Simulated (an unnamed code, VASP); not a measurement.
# Cross-check of MoS2 between VASP and the unnamed code, part 3 of 3

Wanted: the spread between two codes on one cell, functional and k mesh. The cell is taken from a series of runs on this material, whose earlier steps may have relaxed, scaled, displaced or heated it; both programs get it as it stands.

VASP 6.6.1 and the unnamed code.

So far: Set-up; the unnamed code: zone-centre phonons, PBEsol, pair 1; VASP: zone-centre phonons, PBEsol, pair 1; Differences.

## Step 5: unnamed code: zone-centre phonons, PBEsol, pair 2

Level of this step: the unnamed code beside VASP: Kohn-Sham DFT, plane waves, PBEsol (unnamed code).

Second derivatives magnify differences that forces hide, and they need a tight electronic threshold.

The cell is taken from a series of runs on this material, whose earlier steps may have relaxed, scaled, displaced or heated it; both programs get it as it stands.

Contents of input.yaml:

```yaml
crystal:
  lattice:
    - [3.112039593, 0.0, 0.0]
    - [-1.5560197965, 2.6951053451, 0.0]
    - [0.0, 0.0, 29.504]
  atoms:
    - { symbol: Mo, position: [0.0, 0.0, 0.3389370933] }
    - { symbol: S, position: [0.3333333333, 0.6666666667, 0.3933825537] }
    - { symbol: S, position: [0.6666666667, 0.3333333333, 0.2844916329] }
  periodic: [true, true, false]
kpoints:
  mp_grid: { grid: [15, 15, 1] }
hamiltonian:
  xc: pbesol
  pseudopotentials: { kind: paw, paw: { folder: soft_1 }, xc_functional: pbe }
scf:
  occupations: { method: methfessel_paxton, width: 0.2 }
output:
  eigenvalues: true
phonons:
  method: dfpt
```

Run with:

```bash
> dft run input.yaml --threads 4 --pin off --max-ram 16384MiB --backend cpu --events-out ev --progress --plain --runs-dir out
```

Numbers of over 12 decimals in the logs are rounded to 6 here.

Log:

```text
[...]
Crystal: 3 atoms, lattice volume = 247.458 Å³
Basis set: ecut = 420 eV, 4803 PW (Γ), exchange–correlation on 48×48×400 points (8 copies of the dense FFT grid, shifted against one another)
Bands: 17, of which v1, the nominal top of the filled ones, is band 13 counted from 1 (12 counted from 0)
Symmetry: 12 space group operations
[...]
k-point 2: bands = [... 9 lower, -7.7772, -7.2306, -6.6420, -6.2977, -4.8713, -4.4808, -2.5299, -1.8981]
  k-point 63: bands = [... 9 lower, -9.3048, -9.0517, -8.0452, -5.4641, -4.9248, -3.2003, -2.9288, -0.9854]
[...]
ASR residual: 1.591e-4 → 0.000e0 eV/Å²; symmetrization residual: 1.290e-5 eV/Å²
[...]
ASR residual per site (eV/Å²): 1.59e-4 2.25e-5 2.24e-5
  Γ frequencies (cm⁻¹): 0.00 0.00 0.00 241.89 241.89 263.08 263.08 363.68 401.35
[...]
[key lines of the parts left out:]
SCF converged after 11 iterations
Free energy (F): -6669.320290 eV
Fermi energy:    -5.077090 eV
```

Elapsed: 50 s, on 4 threads of Arm Neoverse V2, shared host; peak memory 1.2 GiB.

## Step 6: VASP: zone-centre phonons, PBEsol, pair 2

The same cell, functional, mesh and smearing now go to VASP, with its own data sets.

Contents of INCAR:

```
SYSTEM = MoS2
PREC = Accurate
ENCUT = 500
EDIFF = 1E-08
NELM = 120
ISMEAR = 1
SIGMA = 0.2
LREAL = .FALSE.
ALGO = Normal
GGA = PS
NBANDS = 19
LASPH = .TRUE.
LORBIT = 11
LWAVE = .FALSE.
LCHARG = .FALSE.
ISIF = 2
LDIPOL = .TRUE.
IDIPOL = 3
DIPOL = 0.5 0.5 0.339
LVHAR = .TRUE.
IBRION = 8
GGA_COMPAT = .FALSE.
NELMDL = -8
KPAR = 2
```

Contents of POSCAR:

```
MoS2
1.0
    3.1120395930      0.0000000000      0.0000000000
   -1.5560197965      2.6951053451      0.0000000000
    0.0000000000      0.0000000000     29.5040000000
Mo S
1 2
Direct
    0.0000000000      0.0000000000      0.3389370933
    0.3333333333      0.6666666667      0.3933825537
    0.6666666667      0.3333333333      0.2844916329
```

Contents of KPOINTS:

```
Automatic mesh
0
Gamma
15 15 1
0 0 0
```

The projector-augmented-wave data sets are Mo_sv and S (PBE family, release 64).

Run with:

```bash
> mpirun -np 2 vasp_std
```

Log:

```text
[banner, memory and clock lines left out]
running    2 mpi-ranks, on    1 nodes
[...]
[... a notice as in an earlier step ...]

 LDA part: xc-table for (Slater+PW92), standard interpolation
 POSCAR, INCAR and KPOINTS ok, starting setup
[...]
entering main loop
       N       E                     dE             d eps       ncg     rms          rms(c)
DAV:   1     0.149955626163E+03    0.14996E+03   -0.12810E+04  1450   0.100E+03
DAV:   2    -0.114735453915E+02   -0.16143E+03   -0.15854E+03  1457   0.217E+02
DAV:   3    -0.239080116683E+02   -0.12434E+02   -0.12335E+02  1373   0.564E+01
DAV:   4    -0.240798787478E+02   -0.17187E+00   -0.16977E+00  1368   0.727E+00
[...]
DAV:  28    -0.225688915182E+02   -0.42958E-07    0.48807E-10   857   0.622E-05    0.405E-05
DAV:  29    -0.225688915388E+02   -0.20611E-07    0.54284E-10   712   0.490E-05    0.115E-05
DAV:  30    -0.225688915450E+02   -0.61600E-08    0.60860E-10   736   0.287E-05
   1 F= -.22568892E+02 E0= -.22568411E+02  d E =-.144298E-02
[...]
RMM:  12    -0.905953491268E-01   -0.26164E-07   -0.15991E-08  8238   0.167E-05    0.297E-06
RMM:  13    -0.905953626963E-01   -0.13569E-07    0.58618E-09  7814   0.116E-05    0.850E-07
RMM:  14    -0.905953574967E-01    0.51996E-08    0.66265E-09  6665   0.896E-06    0.447E-07
 first order change of Fermi-energy   0.18012E-03
 force on displaced ion       2 direction 1 :  -6.131   0.001   0.004
 Linear response progress:
  Degree of freedom:   4/  4
       N       E                     dE             d eps       ncg     rms          rms(c)
RMM:   1    -0.221088337761E+00   -0.22109E+00   -0.31771E-01  2655   0.239E+00
RMM:   2    -0.156538512561E+00    0.64550E-01   -0.25394E-02  1738   0.852E-01    0.445E-01
RMM:   3    -0.152847265936E+00    0.36912E-02   -0.26199E-02  1825   0.537E-01    0.348E-01
RMM:   4    -0.149519779878E+00    0.33275E-02   -0.29828E-03  1574   0.229E-01    0.164E-01
[...]
RMM:  24    -0.150248114010E+00   -0.86363E-07    0.48808E-10  1639   0.114E-05    0.613E-07
RMM:  25    -0.150248148448E+00   -0.34438E-07   -0.80952E-10  1599   0.108E-05    0.243E-07
RMM:  26    -0.150248152103E+00   -0.36551E-08    0.99213E-10  1311   0.964E-06    0.134E-07
 first order change of Fermi-energy  -0.44495E+00
 force on displaced ion       2 direction 3 :   0.000   0.000  -6.105
 Linear response finished
```

OUTCAR, selected parts (step 6):

```text
  Total        0.0038682      0.0038682     -0.0111645     -0.0000000      0.0000000      0.0000000
  in kB        0.0250449      0.0250449     -0.0722848     -0.0000000      0.0000000      0.0000000
  external PRESSURE =      -0.0073983 kB  Pullay stress =       0.0000000 kB

 POSITION                                       TOTAL-FORCE (eV/Angst)
 -----------------------------------------------------------------------------------
      0.00000      0.00000     10.00000         0.000000      0.000000     -0.000000
     -0.00000      1.79674     11.60636        -0.000000      0.000000      0.003722
      1.55602      0.89837      8.39364        -0.000000     -0.000000     -0.003722
 -----------------------------------------------------------------------------------
    total drift:                               -0.000000     -0.000000      0.000019

[... 2 further parts left out ...]
```

## Step 7: Differences

Compared:

| quantity | unnamed code | VASP | difference |
| --- | --- | --- | --- |
| frequency 1 of the sorted lists (cm⁻¹) | 0.0 | -250.3 | +250.3 |

That frequency is where the two lists differ most. Here are all the zone-centre modes by rising frequency (cm⁻¹; imaginary ones negative). Three are rigid translations and should lie at zero:

| program | modes |
| --- | --- |
| unnamed code | 0.0, 0.0, 0.0, 241.9, 241.9, 263.1, 263.1, 363.7, 401.4 |
| VASP | -250.3, -0.3, -0.3, 241.9, 241.9, 262.7, 262.7, 363.6, 443.0 |

Not compared: the zone-centre modes one by one (VASP has an acoustic mode far from zero). Where the cell holds vacuum, a pressure given here is an average over it and none of the material.

## Step 8: Outcome

| Quantity | Value |
| --- | --- |
| difference in frequency 1 of the sorted lists (zone-centre phonons, PBEsol, pair 1) | 252 cm⁻¹ |
| difference in frequency 1 of the sorted lists (zone-centre phonons, PBEsol, pair 2) | 250 cm⁻¹ |

What this shows: The difference in frequency 1 of the sorted lists is 252 cm⁻¹ (zone-centre phonons, PBEsol, pair 1). What causes the difference of the zone-centre phonons, PBEsol, pair 1 pair stays open here. What causes the difference of the zone-centre phonons, PBEsol, pair 2 pair stays open here. Such differences can come from data sets, numerical settings and the points named under the comparisons, not from the functional's error against experiment.

## Rerun: the dipole correction in a response run

Step 3, named below, is in an earlier part.

The input of VASP's phonon run in step 3 combines linear response (IBRION = 8) with the dipole correction (LDIPOL). VASP doesn't warn of that, but in this version the combination can spoil the modes that move atoms along the normal. The modes show it: a free slab can be moved in any direction at no cost, so three of them must be zero, yet only two lie within 10 cm⁻¹ of zero.

The rerun leaves the dipole correction out. Changes to INCAR:

```diff
-LDIPOL = .TRUE.
-IDIPOL = 3
-DIPOL = 0.5 0.5 0.339
-LVHAR = .TRUE.
-KPAR = 2
+KPAR = 8
```

KPAR shares the k points among the ranks. The runs side by side:

| run | LDIPOL |
| --- | --- |
| first run | on |
| rerun | off |
| finite displacements | on |

The modes in cm⁻¹, with imaginary ones negative and each column sorted, so that a row need not be the same vibration throughout:

| no. | first run | rerun | finite displacements |
| --- | --- | --- | --- |
| 1 | -252.4 | -0.3 | -0.1 |
| 2 | -0.3 | -0.1 | -0.1 |
| 3 | -0.1 | -0.1 | -0.1 |
| 4 | 245.3 | 245.3 | 245.1 |
| 5 | 252.0 | 252.0 | 251.9 |
| 6 | 263.2 | 263.2 | 263.1 |
| 7 | 264.5 | 264.5 | 264.4 |
| 8 | 368.9 | 368.5 | 368.7 |
| 9 | 443.5 | 401.0 | 400.8 |

Finite displacements (IBRION = 6) are an independent check, and do work with the dipole correction. Row by row, the rerun and that check differ by at most 0.3 cm⁻¹. Differences are taken before rounding. The first run was on 2 MPI ranks of Intel Xeon Platinum 8488C (Sapphire Rapids), shared host. The new runs used another build of VASP 6.6.1, on 8 MPI ranks of AMD EPYC (Zen 4) in a virtual machine, shared host.

Other runs of this study shared this setting, and were rerun too (modes are numbered from the lowest):

| run | quantity | first | rerun |
| --- | --- | --- | --- |
| PBEsol phonon run (step 6) | mode 1 (cm⁻¹) | -250.3 | -0.4 |
|  | mode 9 (cm⁻¹) | 443.0 | 401.3 |

Row by row, the first run and the rerun differ most at no. 1 (-252.4 against -0.3 cm⁻¹) and no. 9 (443.5 against 401.0 cm⁻¹). The new values replace the first ones. The other numbers above are still those of the first settings.

[Lines on the potential files, build, host, timing and source positions are cut from VASP's logs without a mark.]

[Logs are printed without paths, hosts, clocks, repeated set-up lines and the standing remarks that a program may print on its own settings, such as how far it seeks lower states.]

[Hosts, paths, dates, database ids (printed as entryN), source tags and the programs' standing remarks are cut or masked in the printed files.]

[VASP runs that did not converge can be left out without a line of their own.]
